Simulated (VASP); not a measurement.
# MgO2 (R-3m) in VASP: further runs

The runs below take MgO2 through single point, with PBEsol.

All numbers are computed with VASP 6.6.1; they aren't measurements. Logs are shortened: lines on timing, memory, paths and dates and some standing lists are left out, and cuts for length are marked.

### 1 The cell of the first run

The structure is trigonal, space group R-3m (No. 166). Conventional cell: a = 3.129 Å, b = 3.129 Å, c = 10.311 Å, α = 90.00°, β = 90.00°, γ = 120.00°. Within 2.7 Å of Mg (site symmetry -3m) lie 6 O at 2.06 Å. Within 1.9 Å of O (site symmetry 3m) lie 1 O at 1.46 Å.

### 2 Single point, PBEsol (volume scaled by 0.97, then relaxed in part)

Input file INCAR:

```
SYSTEM = MgO2
  PREC = Accurate
  ENCUT = 600
  EDIFF = 1E-6
  ISMEAR = 0
  SIGMA = 0.02
  LREAL = .FALSE.
  LASPH = .TRUE.
  NELM = 120
  ALGO = Normal
  ISIF = 2
  LWAVE = .FALSE.
  LCHARG = .FALSE.
  GGA = PS
  NBANDS = 18
  GGA_COMPAT = .FALSE.
```

Input file KPOINTS:

```
Automatic mesh
0
G
  12 12 12
  0 0 0
```

Input file POSCAR:

```
MgO2
1.0
    1.5645289503      0.9032812106      3.4368771738
   -1.5645289503      0.9032812106      3.4368771738
    0.0000000000     -1.8065624212      3.4368771738
Mg O
1 2
Direct
    0.0000000000      0.0000000000      0.0000000000
    0.4291373465      0.4291373465      0.4291373465
    0.5708626535      0.5708626535      0.5708626535
```

Potentials or basis: VASP PAW PBE potentials, release 64 (Mg_sv, O).

On the command line:

```
$ cat potpaw_PBE.64/Mg_sv/POTCAR potpaw_PBE.64/O/POTCAR > POTCAR
$ mpirun -np 1 vasp_std > vasp.out
```

OUTCAR:

```text
SYSTEM = MgO2
   PREC = Accurate
   ENCUT = 600
   EDIFF = 1E-6
   ISMEAR = 0
   LREAL = .FALSE.
   LASPH = .TRUE.
   NELM = 120
   ISIF = 2
   GGA = PS

 ion  position               nearest neighbor table
   1  0.000  0.000  0.000-   3 2.06   2 2.06   3 2.06   3 2.06   2 2.06   2 2.06
   2  0.429  0.429  0.429-   3 1.46   1 2.06   1 2.06   1 2.06
   3  0.571  0.571  0.571-   2 1.46   1 2.06   1 2.06   1 2.06

  LATTYP: Found a trigonal (rhomboedric) cell.
 ALAT       =     3.8827557855
 COS(alpha) =     0.6752740079

  Lattice vectors:

 A1 = (   1.5645289503,   0.9032812106,   3.4368771738)
 A2 = (  -1.5645289503,   0.9032812106,   3.4368771738)
 A3 = (   0.0000000000,  -1.8065624212,   3.4368771738)

Analysis of symmetry for initial positions (statically):
=====================================================================
 Subroutine PRICEL returns:
 Original cell was already a primitive cell.

 Routine SETGRP: Setting up the symmetry group for a
 trigonal (rhombohedral) supercell.

 Subroutine GETGRP returns: Found 12 space group operations
 (whereof 12 operations were pure point group operations)
 out of a pool of 12 trial point group operations.

The static configuration has the point symmetry D_3d.

Analysis of symmetry for dynamics (positions and initial velocities):
=====================================================================
 Subroutine PRICEL returns:
 Original cell was already a primitive cell.

 Routine SETGRP: Setting up the symmetry group for a
 trigonal (rhombohedral) supercell.

 Subroutine GETGRP returns: Found 12 space group operations
 (whereof 12 operations were pure point group operations)
 out of a pool of 12 trial point group operations.

The dynamic configuration has the point symmetry D_3d.

 Subroutine INISYM returns: Found 12 space group operations
 (whereof 12 operations are pure point group operations),
 and found     1 'primitive' translations

----------------------------------------------------------------------------------------

                                     Primitive cell

  volume of cell :      29.1422

  direct lattice vectors                    reciprocal lattice vectors
     1.564528950  0.903281211  3.436877174     0.319585010  0.184512491  0.096987270
    -1.564528950  0.903281211  3.436877174    -0.319585010  0.184512491  0.096987270
     0.000000000 -1.806562421  3.436877174     0.000000000 -0.369024983  0.096987270

  length of vectors
     3.882755785  3.882755785  3.882755785     0.381557294  0.381557294  0.381557294

  position of ions in fractional coordinates (direct lattice)
     0.000000000  0.000000000  0.000000000
     0.429137346  0.429137346  0.429137346
     0.570862654  0.570862654  0.570862654

  ion indices of the primitive-cell ions
   primitive index   ion index
                 1           1
                 2           2
                 3           3

----------------------------------------------------------------------------------------

 KPOINTS: Automatic mesh

Automatic generation of k-mesh.
 Grid dimensions read from file:
 generate k-points for:   12   12   12

 Generating k-lattice:

  Cartesian coordinates                     Fractional coordinates (reciprocal lattice)
     0.026632084  0.015376041  0.008082272     0.083333333 -0.000000000  0.000000000
    -0.026632084  0.015376041  0.008082272    -0.000000000  0.083333333  0.000000000
     0.000000000 -0.030752082  0.008082272     0.000000000  0.000000000  0.083333333

  Length of vectors
     0.031796441  0.031796441  0.031796441

  Shift w.r.t. Gamma in fractional coordinates (k-lattice)
     0.000000000  0.000000000  0.000000000

 Subroutine IBZKPT returns following result:
 ===========================================

 Found    189 irreducible k-points:

 Following reciprocal coordinates:
            Coordinates               Weight
  0.000000  0.000000  0.000000      1.000000
  0.083333 -0.000000 -0.000000      6.000000
  0.166667 -0.000000 -0.000000      6.000000
  0.250000  0.000000  0.000000      6.000000
  0.333333  0.000000 -0.000000      6.000000
  0.416667  0.000000  0.000000      6.000000
[... 16 lines left out ...]
  0.500000  0.166667 -0.000000     12.000000
 -0.416667  0.166667 -0.000000     12.000000
 [... further k-points ...]
   k-points           NKPTS =    189   k-points in BZ     NKDIM =    189   number of bands    NBANDS=     18
   number of dos      NEDOS =    301   number of ions     NIONS =      3
   total plane-waves  NPLWV =  32768
   dimension x,y,z NGX =    32 NGY =   32 NGZ =   32
   dimension x,y,z NGXF=    64 NGYF=   64 NGZF=   64
   ions per type =               1   2
   NGX,Y,Z   is equivalent  to a cutoff of  13.70, 13.70, 13.70 a.u.
   NGXF,Y,Z  is equivalent  to a cutoff of  27.40, 27.40, 27.40 a.u.
 SYSTEM =  MgO2
   PREC   = accura    normal or accurate (medium, high low for compatibility)
   ISTART =      0    job   : 0-new  1-cont  2-samecut
   ICHARG =      2    charge: 1-file 2-atom 10-const
   ISPIN  =      1    spin polarized calculation?
   LNONCOLLINEAR =      F non collinear calculations
   LSORBIT =      F    spin-orbit coupling
   LASPH  =      T    aspherical Exc in radial PAW
   ENCUT  =  600.0 eV  44.10 Ry    6.64 a.u.   7.75  7.75  7.75*2*pi/ulx,y,z
   NELM   =    120;   NELMIN=  2; NELMDL= -5     # of ELM steps
   EDIFF  = 0.1E-05   stopping-criterion for ELM
   LREAL  =      F    real-space projection
   EDIFFG = 0.1E-04   stopping-criterion for IOM
   NSW    =      0    number of steps for IOM
   IBRION =     -1    ionic relax: 0-MD 1-quasi-New 2-CG
   NFREE  =      0    steps in history (QN), initial steepest desc. (CG)
   ISIF   =      2    stress and relaxation
   ISYM   =      2    0-nonsym 1-usesym 2-fastsym
   POTIM  = 0.5000    time-step for ionic-motion
   TEBEG  =    0.0;   TEEND  =   0.0 temperature during run
   PSTRESS=    0.0 pullay stress
   NELECT =      22.0000    total number of electrons
   NUPDOWN=      -1.0000    fix difference up-down
   EMIN   =  10.00;   EMAX   =-10.00  energy-range for DOS
   EFERMI =   0.00;   METHOD = LEGACY
   ISMEAR =     0;   SIGMA  =   0.02  broadening in eV -4-tet -1-fermi 0-gaus
   EFERMI_NEDOS =   21; number of points for ismear=-14 and -15
   IALGO  =     38    algorithm
   IMIX   =      4    mixing-type and parameters
     AMIX     =   0.40;   BMIX     =  1.00
     AMIX_MAG =   1.60;   BMIX_MAG =  1.00
  volume/ion in A,a.u.               =       9.71        65.55
  Fermi-wavevector in a.u.,A,eV,Ry     =   1.490648  2.816916 30.232575  2.222032
  Thomas-Fermi vector in A             =   2.603403
   LORBIT       =      0    0 simple, 1 ext, 2 COOP (PROOUT), +10 PAW based schemes
   GGA     = PS    functional components
   LHFCALC =     F    Hartree Fock is set to
   AEXX    =    0.0000 exact exchange contribution
   IVDW    =     0    specifies the selected vdW correction
   LEPSILON=     F    determine dielectric tensor
   LRPA    =     F    only Hartree local field effects (RPA)
 non-spin polarized calculation
 Gauss-broadening in eV      SIGMA  =   0.02
  energy-cutoff  :      600.00
  volume of cell :       29.14
 maximum number of plane-waves:       990
   NGX = 15   NGY = 15   NGZ = 15

 number of electron      21.9999995 magnetization

 Free energy of the ion-electron system (eV)
  ---------------------------------------------------
  ext. energy  EPLUGINS =         0.00000000
  ---------------------------------------------------
  free energy    TOTEN  =       -17.19349685 eV

  energy without entropy =      -17.19349685  energy(sigma->0) =      -17.19349685

 E-fermi :   3.3001     XC(G=0): -10.9611

 val. band max:        3.0232851426   @ k =   0.5000   0.5000   0.5000
 cond. band min:       5.5707041829   @ k =   0.5000   0.5000   0.5000
 fundamental gap:      2.5474190403
 Fermi energy:         3.3001122581

 k-point     1 :       0.0000    0.0000    0.0000
  band No.  band energies     occupation
      1     -69.9097      2.00000
      2     -36.8829      2.00000
      3     -36.8548      2.00000
      4     -36.8548      2.00000
      5     -18.8529      2.00000
      6     -11.4873      2.00000
[... 10 lines left out ...]
     17      18.0053      0.00000
     18      20.2223      0.00000

 k-point     2 :       0.0833   -0.0000   -0.0000
  band No.  band energies     occupation
      1     -69.9096      2.00000
      2     -36.8825      2.00000
      3     -36.8581      2.00000
      4     -36.8555      2.00000
      5     -18.8159      2.00000
      6     -11.5113      2.00000
[... 10 lines left out ...]
     17      18.2123      0.00000
     18      19.8850      0.00000

 k-point     3 :       0.1667   -0.0000   -0.0000
  band No.  band energies     occupation
      1     -69.9088      2.00000
      2     -36.8814      2.00000
      3     -36.8669      2.00000
      4     -36.8572      2.00000
      5     -18.7132      2.00000
      6     -11.5764      2.00000
[... 10 lines left out ...]
     17      18.8156      0.00000
     18      19.1441      0.00000

 k-point     4 :       0.2500    0.0000    0.0000
  band No.  band energies     occupation
      1     -69.9080      2.00000
      2     -36.8809      2.00000
      3     -36.8778      2.00000
      4     -36.8597      2.00000
      5     -18.5683      2.00000
      6     -11.6649      2.00000
[... 375 lines left out ...]
      4     -36.8676      2.00000
      5     -18.3216      2.00000
      6     -11.9684      2.00000
[... 10 lines left out ...]
     17      18.7166      0.00000
     18      20.5827      0.00000

 k-point    23 :       0.5000    0.1667   -0.0000
  band No.  band energies     occupation
      1     -69.9064      2.00000
      2     -36.8966      2.00000
      3     -36.8767      2.00000
      4     -36.8709      2.00000
      5     -18.2396      2.00000
      6     -11.9555      2.00000
[... 10 lines left out ...]
     17      18.1666      0.00000
     18      20.8231      0.00000

 k-point    24 :      -0.4167    0.1667   -0.0000
  band No.  band energies     occupation
      1     -69.9062      2.00000
      2     -36.8986      2.00000
      3     -36.8761      2.00000
      4     -36.8722      2.00000
      5     -18.2244      2.00000
      6     -11.8912      2.00000
[... 10 lines left out ...]
     17      17.9459      0.00000
     18      20.8259      0.00000

 [... further k-points ...]
[... 5 lines left out ...]
  --------------------------------------------------------------------------------------
  -------------------------------------------------------------------------------------
  Total        0.7033792      0.7033792      0.9554655      0.0000000      0.0000000      0.0000000
  in kB       38.6703628     38.6703628     52.5295571      0.0000000      0.0000000      0.0000000
  external PRESSURE =      43.2900942 kB  Pullay stress =       0.0000000 kB

 VOLUME and BASIS-vectors are now :
 -----------------------------------------------------------------------------
  energy-cutoff  :      600.00
  volume of cell :       29.14
      direct lattice vectors                 reciprocal lattice vectors
     1.564528950  0.903281211  3.436877174     0.319585010  0.184512491  0.096987270
    -1.564528950  0.903281211  3.436877174    -0.319585010  0.184512491  0.096987270
     0.000000000 -1.806562421  3.436877174     0.000000000 -0.369024983  0.096987270

 POSITION                                       TOTAL-FORCE (eV/Angst)
 -----------------------------------------------------------------------------------
      0.00000      0.00000      0.00000         0.000000     -0.000000      0.000000
      0.00000      0.00000      4.42468        -0.000000      0.000000     -0.154551
      0.00000      0.00000      5.88595        -0.000000      0.000000      0.154551
 -----------------------------------------------------------------------------------
    total drift:                               -0.000000      0.000000      0.000000

  FREE ENERGIE OF THE ION-ELECTRON SYSTEM (eV)
  ---------------------------------------------------
  free  energy   TOTEN  =       -17.1934968481 eV

  energy  without entropy=      -17.1934968481  energy(sigma->0) =      -17.19349685
```

It took 2.9 min on 1 thread of AMD EPYC 7R43 (Zen 3), shared host; peak memory 0.21 GiB.

Results:

| Item | Value |
| --- | --- |
| Free energy | -17.1935 eV |
| Pressure | 4.3 GPa |
| Largest force | 0.155 eV/Å |
| Band gap on the k mesh | 2.55 eV, direct |

Forces on the atoms (eV/Å):
```
Mg   0.000  0.000  0.000
O    0.000  0.000 -0.155
O    0.000  0.000  0.155
```

Levels at points of the mesh, in eV from the valence-band top:
```csv
k point,band 7,band 8,band 9,band 10,band 11,band 12,band 13,band 14,band 15,band 16
"(0.00, 0.00, 0.00)",-8.21,-3.58,-3.58,-0.89,-0.89,4.78,5.11,12.47,14.20,14.98
"(0.50, 0.00, 0.00)",-7.08,-6.53,-3.97,-1.35,-1.26,4.41,8.75,10.76,12.90,14.51
"(0.50, 0.50, 0.00)",-6.39,-5.83,-4.65,-2.33,-0.18,3.77,7.84,11.38,12.91,13.19
"(0.50, 0.50, 0.50)",-5.19,-4.14,-4.14,0.00,0.00,2.55,4.94,9.94,14.58,14.58
```

Caveat: the cutoff is under 1.25 times the usual one of these potentials, so pressure, stress and relaxed cells hold a basis-set (Pulay) error; the PAW data sets were made with another functional, which shifts forces and pressure a little.

### 3 Single point, PBEsol (volume scaled by 1.06, then relaxed in part)

Input file INCAR:

```
SYSTEM = MgO2
ALGO = Normal
EDIFF = 1E-6
ENCUT = 600
GGA = PS
GGA_COMPAT = .False.
ISIF = 2
ISMEAR = 0
LASPH = .True.
LCHARG = .False.
LREAL = .False.
LWAVE = .False.
NBANDS = 18
NELM = 120
PREC = Accurate
SIGMA = 0.02
```

Input file KPOINTS:

```
k-points
0
Gamma
  12 12 12
  0 0 0
```

Input file POSCAR:

```
MgO2
1.0
    1.6209301580      0.9358444630      3.4989420143
   -1.6209301580      0.9358444630      3.4989420143
    0.0000000000     -1.8716889261      3.4989420143
Mg O
1 2
Direct
    0.0000000000      0.0000000000      0.0000000000
    0.4292456653      0.4292456653      0.4292456653
    0.5707543347      0.5707543347      0.5707543347
```

Potentials or basis: VASP PAW PBE potentials, release 64 (Mg_sv, O).

On the command line:

```
$ cat potpaw_PBE.64/Mg_sv/POTCAR potpaw_PBE.64/O/POTCAR > POTCAR
$ mpirun -np 1 vasp_std > vasp.out
```

It took 78 s on 1 thread of Intel Xeon Platinum 8488C (Sapphire Rapids), shared host; peak memory 0.25 GiB.

Results (log left out):

| Quantity | Value |
| --- | --- |
| Free energy | -17.1771 eV |
| Pressure | -6.5 GPa |
| Largest force | 0.140 eV/Å |
| Band gap on the k mesh | 2.27 eV, direct |

Forces on the atoms (eV/Å):
```
Mg   0.000  0.000  0.000
O    0.000  0.000 -0.140
O    0.000  0.000  0.140
```

Stress tensor (GPa, compression positive):
```
-6.93  0.00  0.00
 0.00 -6.93  0.00
 0.00  0.00 -5.78
```

Levels at points of the mesh, in eV from the valence-band top:
| k point | band 7 | band 8 | band 9 | band 10 | band 11 | band 12 | band 13 | band 14 | band 15 | band 16 |
| --- | --- | --- | --- | --- | --- | --- | --- | --- | --- | --- |
| (0.00, 0.00, 0.00) | -7.68 | -3.40 | -3.40 | -0.79 | -0.79 | 4.28 | 4.87 | 11.83 | 13.58 | 14.43 |
| (0.50, 0.00, 0.00) | -6.67 | -6.04 | -3.72 | -1.24 | -1.08 | 4.20 | 8.29 | 9.79 | 12.27 | 13.65 |
| (0.50, 0.50, 0.00) | -6.04 | -5.37 | -4.38 | -2.12 | -0.11 | 3.53 | 7.52 | 10.63 | 11.97 | 12.44 |
| (0.50, 0.50, 0.50) | -4.99 | -3.90 | -3.90 | 0.00 | 0.00 | 2.27 | 4.70 | 9.10 | 13.74 | 13.74 |

Caveat: the cutoff is under 1.25 times the usual one of these potentials, so pressure, stress and relaxed cells hold a basis-set (Pulay) error; the PAW data sets were made with another functional, which shifts forces and pressure a little. A k mesh can miss the band edges.

Follow-up:

A setting needs another look in the VASP runs behind these results. With these potentials the plane-wave cutoff is too low for an accurate stress. An incomplete basis shows most in the stress, where it acts as a false pressure (Pulay stress), and so also in a relaxed cell. The usual choice for stresses is about 1.3 times the largest ENMAX.

The runs in the next table were repeated with the change shown and all else as before.

| run | change | quantity | first run | second run |
| --- | --- | --- | --- | --- |
| MgO2, PBEsol, 12×12×12 mesh, Mg_sv, input cell of 9.71 Å³ per atom | ENCUT 600 → 650 | pressure (GPa) | 4.33 | 4.03 |
| MgO2, PBEsol, 12×12×12 mesh, Mg_sv, input cell of 10.62 Å³ per atom | ENCUT 600 → 650 | pressure (GPa) | -6.55 | -6.80 |

As far as this setting goes, the second runs' values are the better ones. The other settings and the input cells are as before, and weren't tested. What the text above works out from the first values needs another look.

All runs used VASP 6.6.1, the later ones in a build with local bug fixes that don't change this comparison. The second runs took 68 s to 92 s each on one core of an Intel Xeon, on a shared host.
